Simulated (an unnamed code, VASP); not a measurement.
# Te2Mo: VASP beside the unnamed code, part 2 of 3

One calculation is typed for both programs; each brings its own data sets. How far apart do they land? The cell is taken from a series of runs on this material, whose earlier steps may have relaxed, scaled, displaced or heated it; both programs get it as it stands.

VASP 6.6.1 and the unnamed code.

So far: Starting point; the unnamed code: zone-centre phonons, PBEsol.

### 3. VASP: zone-centre phonons, PBEsol

Level of this step: PBEsol, no spin polarisation; plane waves and PAW (Mo_sv, Te) (VASP).

The same cell, functional, mesh and smearing now go to VASP, with its own data sets.

Lines of VASP's logs that name or quote its potential files are left out.

File INCAR:

```
SYSTEM = Te2Mo
PREC = Accurate
ENCUT = 500
EDIFF = 1E-08
NELM = 120
ISMEAR = 1
SIGMA = 0.2
LREAL = .FALSE.
ALGO = Normal
GGA = PS
NBANDS = 19
LASPH = .TRUE.
LORBIT = 11
LWAVE = .FALSE.
LCHARG = .FALSE.
ISIF = 2
LDIPOL = .TRUE.
IDIPOL = 3
DIPOL = 0.5 0.5 0.329
LVHAR = .TRUE.
IBRION = 8
GGA_COMPAT = .FALSE.
NELMDL = -8
KPAR = 2
```

File POSCAR:

```
Te2Mo
1.0
    3.3953067988      0.0000000000      0.0000000000
   -1.6976533994      2.9701231731      0.0000000000
    0.0000000000      0.0000000000     30.4240000000
Mo Te
1 2
Direct
    0.0000000000      0.0000000000      0.3286878780
    0.3322898604      0.6645797208      0.3902319000
    0.6677101396      0.3354202792      0.2671438560
```

File KPOINTS:

```
Automatic mesh
0
Gamma
15 15 1
0 0 0
```

PAW data sets: Mo_sv and Te (PBE family, release 64).

The run is started by

```bash
> mpirun -np 2 vasp_std
```

The program printed:

```text
[banner, memory and clock lines left out]
running    2 mpi-ranks, on    1 nodes
 distrk:  each k-point on    1 cores,    2 groups
 distr:  one band on    1 cores,    1 groups

 POSCAR found type information on POSCAR MoTe
 POSCAR found :  2 types and       3 ions
|                                                                             |
|               ----> ADVICE to this user running VASP <----                  |
|                                                                             |
|     You enforced a specific xc type in the INCAR file but a different       |
|     [... a line on the potential file left out ...]
|     I HOPE YOU KNOW WHAT YOU ARE DOING!                                     |
|                                                                             |

 LDA part: xc-table for (Slater+PW92), standard interpolation
 POSCAR, INCAR and KPOINTS ok, starting setup
 FFT: planning ... GRIDC
 FFT: planning ... GRID_SOFT
 FFT: planning ... GRID
 WAVECAR not read
 entering main loop
       N       E                     dE             d eps       ncg     rms          rms(c)
DAV:   1     0.129616024644E+03    0.12962E+03   -0.12053E+04  3456   0.971E+02
DAV:   2    -0.924909122432E+01   -0.13887E+03   -0.13658E+03  3446   0.193E+02
DAV:   3    -0.196301151257E+02   -0.10381E+02   -0.10264E+02  3395   0.464E+01
DAV:   4    -0.198512722314E+02   -0.22116E+00   -0.22062E+00  3627   0.690E+00
DAV:   5    -0.198537289830E+02   -0.24568E-02   -0.24561E-02  3426   0.803E-01
DAV:   6    -0.198537926013E+02   -0.63618E-04   -0.63617E-04  3719   0.102E-01
DAV:   7    -0.198537935507E+02   -0.94938E-06   -0.94892E-06  3381   0.120E-02
DAV:   8    -0.198537935793E+02   -0.28669E-07   -0.28424E-07  3714   0.160E-03    0.166E+01
DAV:   9    -0.193648244812E+02    0.48897E+00   -0.37921E+00  2558   0.115E+01    0.617E+00
DAV:  10    -0.194075989427E+02   -0.42774E-01   -0.47831E+00  2607   0.966E+00    0.443E+00
DAV:  11    -0.191090994167E+02    0.29850E+00   -0.16951E+00  2532   0.627E+00    0.152E+00
DAV:  12    -0.191143387893E+02   -0.52394E-02   -0.97542E-02  2932   0.165E+00    0.954E-01
DAV:  13    -0.191063796642E+02    0.79591E-02   -0.51554E-02  2647   0.132E+00    0.196E-01
DAV:  14    -0.191062950855E+02    0.84579E-04   -0.15679E-03  2864   0.241E-01    0.122E-01
[...]
DAV:  25    -0.191070580423E+02   -0.27603E-05   -0.47115E-08  2622   0.538E-04    0.868E-04
DAV:  26    -0.191070595322E+02   -0.14899E-05   -0.16128E-08  2370   0.537E-04    0.426E-04
DAV:  27    -0.191070604077E+02   -0.87541E-06   -0.14688E-08  2554   0.578E-04    0.470E-04
DAV:  28    -0.191070605831E+02   -0.17541E-06    0.16286E-09  2148   0.150E-04    0.183E-04
DAV:  29    -0.191070606735E+02   -0.90442E-07    0.17079E-09  2019   0.136E-04    0.513E-05
DAV:  30    -0.191070606979E+02   -0.24369E-07    0.26109E-09  1904   0.545E-05    0.333E-05
DAV:  31    -0.191070607101E+02   -0.12185E-07    0.26985E-09  1772   0.250E-05    0.106E-05
DAV:  32    -0.191070607114E+02   -0.13570E-08    0.27641E-09  1645   0.117E-05
   1 F= -.19107061E+02 E0= -.19108761E+02  d E =0.510184E-02
 Linear response reoptimize wavefunctions to high precision
DAV:   1    -0.191070607123E+02   -0.83446E-09    0.27694E-09  1785   0.769E-06
DAV:   2    -0.191070607123E+02    0.72760E-11    0.27723E-09  1546   0.276E-06
DAV:   3    -0.191070607122E+02    0.12733E-10    0.27777E-09  1447   0.146E-06
 Linear response DOF=           6
 Linear response progress:
  Degree of freedom:   1/  6
       N       E                     dE             d eps       ncg     rms          rms(c)
RMM:   1    -0.775828267555E+00   -0.77583E+00    0.42066E+00  2609   0.212E+01
RMM:   2    -0.574737590459E+00    0.20109E+00   -0.30849E-01  3690   0.377E+00    0.114E-01
RMM:   3    -0.575342111688E+00   -0.60452E-03   -0.54993E-03  4790   0.501E-01    0.582E-02
RMM:   4    -0.574696507454E+00    0.64560E-03   -0.47041E-04  5351   0.137E-01    0.238E-02
[...]
RMM:  16    -0.574589208689E+00   -0.36559E-07   -0.15555E-08  5543   0.416E-05    0.274E-06
RMM:  17    -0.574589229628E+00   -0.20939E-07    0.50028E-10  5349   0.268E-05    0.283E-06
RMM:  18    -0.574589236750E+00   -0.71223E-08   -0.57841E-09  4090   0.178E-05    0.308E-06
 first order change of Fermi-energy   0.56063E-03
 force on displaced ion       1 direction 1 :  -8.600   0.000   0.000
 Linear response progress:
  Degree of freedom:   2/  6
       N       E                     dE             d eps       ncg     rms          rms(c)
RMM:   1    -0.778138971056E+00   -0.77814E+00    0.41745E+00  2584   0.212E+01
RMM:   2    -0.576268128116E+00    0.20187E+00   -0.30915E-01  3698   0.382E+00    0.113E-01
RMM:   3    -0.576933748551E+00   -0.66562E-03   -0.54865E-03  4834   0.501E-01    0.581E-02
RMM:   4    -0.576292522620E+00    0.64123E-03   -0.44182E-04  5472   0.136E-01    0.236E-02
RMM:   5    -0.576124431728E+00    0.16809E-03   -0.73749E-05  5505   0.447E-02    0.582E-03
RMM:   6    -0.576150599210E+00   -0.26167E-04   -0.15652E-05  5359   0.162E-02    0.374E-03
RMM:   7    -0.576175427853E+00   -0.24829E-04   -0.62422E-06  5044   0.794E-03    0.171E-03
RMM:   8    -0.576191375978E+00   -0.15948E-04   -0.26541E-06  5211   0.400E-03    0.942E-04
RMM:   9    -0.576197238510E+00   -0.58625E-05   -0.68374E-07  5264   0.196E-03    0.272E-04
[...]
RMM:   7    -0.701368211987E+00   -0.94474E-04   -0.49204E-05  4409   0.329E-02    0.145E-02
RMM:   8    -0.701551596030E+00   -0.18338E-03   -0.56779E-05  4603   0.247E-02    0.928E-03
RMM:   9    -0.701572053450E+00   -0.20457E-04   -0.15800E-06  5415   0.759E-03    0.905E-03
RMM:  10    -0.701641967400E+00   -0.69914E-04    0.17471E-06  4624   0.592E-03    0.505E-03
RMM:  11    -0.701779331290E+00   -0.13736E-03   -0.74935E-06  4354   0.906E-03    0.474E-03
RMM:  12    -0.701810950746E+00   -0.31619E-04   -0.17883E-06  4946   0.424E-03    0.150E-03
RMM:  13    -0.701829269231E+00   -0.18318E-04   -0.36236E-07  4564   0.339E-03    0.161E-03
RMM:  14    -0.701833446973E+00   -0.41777E-05   -0.12591E-06  4937   0.219E-03    0.187E-03
[...]
RMM:  19    -0.701808642398E+00    0.12130E-05   -0.31678E-08  5101   0.143E-04    0.894E-05
RMM:  20    -0.701808378419E+00    0.26398E-06    0.40277E-08  5379   0.541E-05    0.861E-05
RMM:  21    -0.701808080335E+00    0.29808E-06   -0.56742E-08  4650   0.526E-05    0.257E-05
RMM:  22    -0.701808216450E+00   -0.13612E-06   -0.22087E-08  4866   0.187E-05    0.140E-05
RMM:  23    -0.701808469340E+00   -0.25289E-06   -0.55285E-08  4861   0.143E-05    0.439E-06
RMM:  24    -0.701808649905E+00   -0.18057E-06    0.50381E-09  4712   0.883E-06    0.404E-06
RMM:  25    -0.701808981329E+00   -0.33142E-06    0.10185E-08  4726   0.924E-06    0.354E-06
RMM:  26    -0.701809043173E+00   -0.61843E-07    0.34272E-08  4681   0.549E-06    0.403E-06
 first order change of Fermi-energy   0.11094E+00
 force on displaced ion       1 direction 3 :  -0.000   0.101 -43.396
 Linear response progress:
  Degree of freedom:   4/  6
       N       E                     dE             d eps       ncg     rms          rms(c)
RMM:   1    -0.387167566462E-01   -0.38717E-01   -0.15271E-02 10579   0.912E-01
RMM:   2    -0.353126037579E-01    0.34042E-02   -0.39202E-03  7309   0.297E-01    0.681E-02
RMM:   3    -0.353697165735E-01   -0.57113E-04   -0.27486E-04  7335   0.720E-02    0.384E-02
RMM:   4    -0.353745093143E-01   -0.47927E-05   -0.19988E-05  7576   0.224E-02    0.237E-02
RMM:   5    -0.353830471683E-01   -0.85379E-05   -0.63678E-06  7185   0.151E-02    0.257E-03
RMM:   6    -0.353773581919E-01    0.56890E-05   -0.47301E-07  7843   0.389E-03    0.828E-04
RMM:   7    -0.353747883815E-01    0.25698E-05   -0.11188E-08  7646   0.104E-03    0.586E-04
RMM:   8    -0.353743722509E-01    0.41613E-06   -0.28303E-08  7307   0.434E-04    0.443E-04
RMM:   9    -0.353741204229E-01    0.25183E-06    0.10112E-08  7517   0.213E-04    0.675E-05
RMM:  10    -0.353741149753E-01    0.54476E-08    0.18595E-09  8305   0.642E-05    0.329E-05
 first order change of Fermi-energy  -0.43682E-03
 force on displaced ion       2 direction 1 :  -5.136   0.001   0.000
 Linear response progress:
  Degree of freedom:   5/  6
       N       E                     dE             d eps       ncg     rms          rms(c)
RMM:   1    -0.390889298596E-01   -0.39089E-01   -0.15123E-02  6020   0.915E-01
RMM:   2    -0.356247218765E-01    0.34642E-02   -0.39733E-03  4118   0.296E-01    0.686E-02
RMM:   3    -0.356807180341E-01   -0.55996E-04   -0.27584E-04  4138   0.723E-02    0.388E-02
RMM:   4    -0.356860745496E-01   -0.53565E-05   -0.19273E-05  4282   0.229E-02    0.240E-02
RMM:   5    -0.356960224840E-01   -0.99479E-05   -0.68176E-06  4032   0.159E-02    0.451E-03
RMM:   6    -0.356936471770E-01    0.23753E-05   -0.10560E-07  4023   0.593E-03    0.189E-03
RMM:   7    -0.356884551724E-01    0.51920E-05   -0.20320E-07  4322   0.235E-03    0.540E-04
RMM:   8    -0.356871410091E-01    0.13142E-05   -0.48813E-09  4527   0.582E-04    0.406E-04
RMM:   9    -0.356869483211E-01    0.19269E-06    0.32291E-09  4257   0.210E-04    0.151E-04
RMM:  10    -0.356868932055E-01    0.55116E-07   -0.94914E-10  4478   0.953E-05    0.408E-05
RMM:  11    -0.356868589104E-01    0.34295E-07    0.15374E-09  4381   0.260E-05    0.108E-05
RMM:  12    -0.356868611338E-01   -0.22234E-08    0.65584E-10  4358   0.108E-05    0.253E-06
 first order change of Fermi-energy   0.96755E-02
 force on displaced ion       2 direction 2 :   0.000  -5.064   0.055
 Linear response progress:
  Degree of freedom:   6/  6
       N       E                     dE             d eps       ncg     rms          rms(c)
RMM:   1    -0.131470297105E+00   -0.13147E+00   -0.49294E-02  6299   0.178E+00
RMM:   2    -0.899537827685E-01    0.41517E-01   -0.15059E-02  4248   0.609E-01    0.336E-01
RMM:   3    -0.860816583236E-01    0.38721E-02   -0.29179E-02  4382   0.517E-01    0.263E-01
RMM:   4    -0.817884879779E-01    0.42932E-02   -0.26629E-03  3732   0.204E-01    0.112E-01
RMM:   5    -0.818224016804E-01   -0.33914E-04   -0.23237E-04  3902   0.707E-02    0.784E-02
RMM:   6    -0.819631938684E-01   -0.14079E-03   -0.16053E-04  3851   0.671E-02    0.386E-02
RMM:   7    -0.819927955729E-01   -0.29602E-04   -0.39753E-05  3868   0.357E-02    0.149E-02
RMM:   8    -0.820710654896E-01   -0.78270E-04   -0.76127E-06  4403   0.115E-02    0.433E-03
RMM:   9    -0.821262182653E-01   -0.55153E-04   -0.15479E-06  4105   0.402E-03    0.177E-03
RMM:  10    -0.821483439279E-01   -0.22126E-04   -0.55103E-07  4014   0.236E-03    0.980E-04
RMM:  11    -0.821954381788E-01   -0.47094E-04   -0.11414E-06  4012   0.283E-03    0.891E-04
RMM:  12    -0.821992555264E-01   -0.38173E-05   -0.34169E-07  4278   0.129E-03    0.473E-04
RMM:  13    -0.822054191826E-01   -0.61637E-05   -0.31600E-07  4215   0.101E-03    0.194E-04
RMM:  14    -0.822061929823E-01   -0.77380E-06   -0.16422E-07  4691   0.829E-04    0.163E-04
[...]
RMM:  19    -0.822014623334E-01    0.30932E-06   -0.46704E-08  4446   0.535E-05    0.763E-06
RMM:  20    -0.822014904447E-01   -0.28111E-07   -0.21083E-08  4169   0.121E-05    0.448E-06
RMM:  21    -0.822015093400E-01   -0.18895E-07    0.69817E-09  3963   0.133E-05    0.396E-06
RMM:  22    -0.822016015720E-01   -0.92232E-07    0.94239E-09  3647   0.609E-06    0.232E-06
RMM:  23    -0.822017226179E-01   -0.12105E-06    0.18710E-08  3600   0.507E-06    0.789E-07
RMM:  24    -0.822017933574E-01   -0.70740E-07    0.14554E-08  3577   0.422E-06    0.419E-07
RMM:  25    -0.822018133133E-01   -0.19956E-07    0.13715E-08  2848   0.303E-06    0.293E-07
RMM:  26    -0.822018156734E-01   -0.23602E-08   -0.71369E-09  2288   0.250E-06    0.219E-07
 first order change of Fermi-energy  -0.15913E+00
 force on displaced ion       2 direction 3 :  -0.000   0.054  -4.443
 Linear response finished
```

### Going back: the dipole correction in a response run

The input of VASP's phonon run in step 3 combines linear response (IBRION = 8) with the dipole correction (LDIPOL). VASP doesn't warn of that, but in this version the combination can spoil the modes that move atoms along the normal. The modes show it: a free slab can be moved in any direction at no cost, so three of them must be zero, yet only two lie within 10 cm⁻¹ of zero.

The rerun leaves the dipole correction out. Changes to INCAR:

```diff
-LDIPOL = .TRUE.
-IDIPOL = 3
-DIPOL = 0.5 0.5 0.329
-LVHAR = .TRUE.
-KPAR = 2
+KPAR = 8
```

KPAR shares the k points among the ranks. Before and after:

| run | LDIPOL |
| --- | --- |
| first run | on |
| rerun | off |
| finite displacements | on |

The modes in cm⁻¹, with imaginary ones negative and each column sorted, so that a row need not be the same vibration throughout:

| no. | first run | rerun | finite displacements |
| --- | --- | --- | --- |
| 1 | -122.8 | -0.1 | 0.0 |
| 2 | -0.1 | 0.0 | 0.0 |
| 3 | 0.0 | 0.0 | 0.0 |
| 4 | 112.4 | 112.4 | 112.4 |
| 5 | 112.8 | 112.8 | 112.8 |
| 6 | 164.3 | 164.3 | 164.3 |
| 7 | 181.1 | 181.1 | 181.0 |
| 8 | 183.1 | 183.1 | 183.1 |
| 9 | 360.6 | 249.4 | 249.4 |

Finite displacements (IBRION = 6) are an independent check, and do work with the dipole correction. Row by row, the rerun and that check differ by at most 0.1 cm⁻¹. The first run was on 2 MPI ranks of AMD EPYC 9R45 (Zen 5), shared host. The new runs used another build of VASP 6.6.1, on 8 MPI ranks of AMD EPYC (Zen 3) in a virtual machine, shared host.

Row by row, the first run and the rerun differ most at no. 1 (-122.8 against -0.1 cm⁻¹) and no. 9 (360.6 against 249.4 cm⁻¹). The new values replace the first ones. The other numbers above are still those of the first settings.

(Part 2 of 3 ends here.)

[Lines on the potential files, build, host, timing and source positions are cut from VASP's logs without a mark.]

[Logs are printed without paths, hosts, clocks, repeated set-up lines and the standing remarks that a program may print on its own settings, such as how far it seeks lower states.]

[Hosts, paths, dates, database ids (printed as entryN), source tags and the programs' standing remarks are cut or masked in the printed files.]

[VASP runs that did not converge can be left out without a line of their own.]
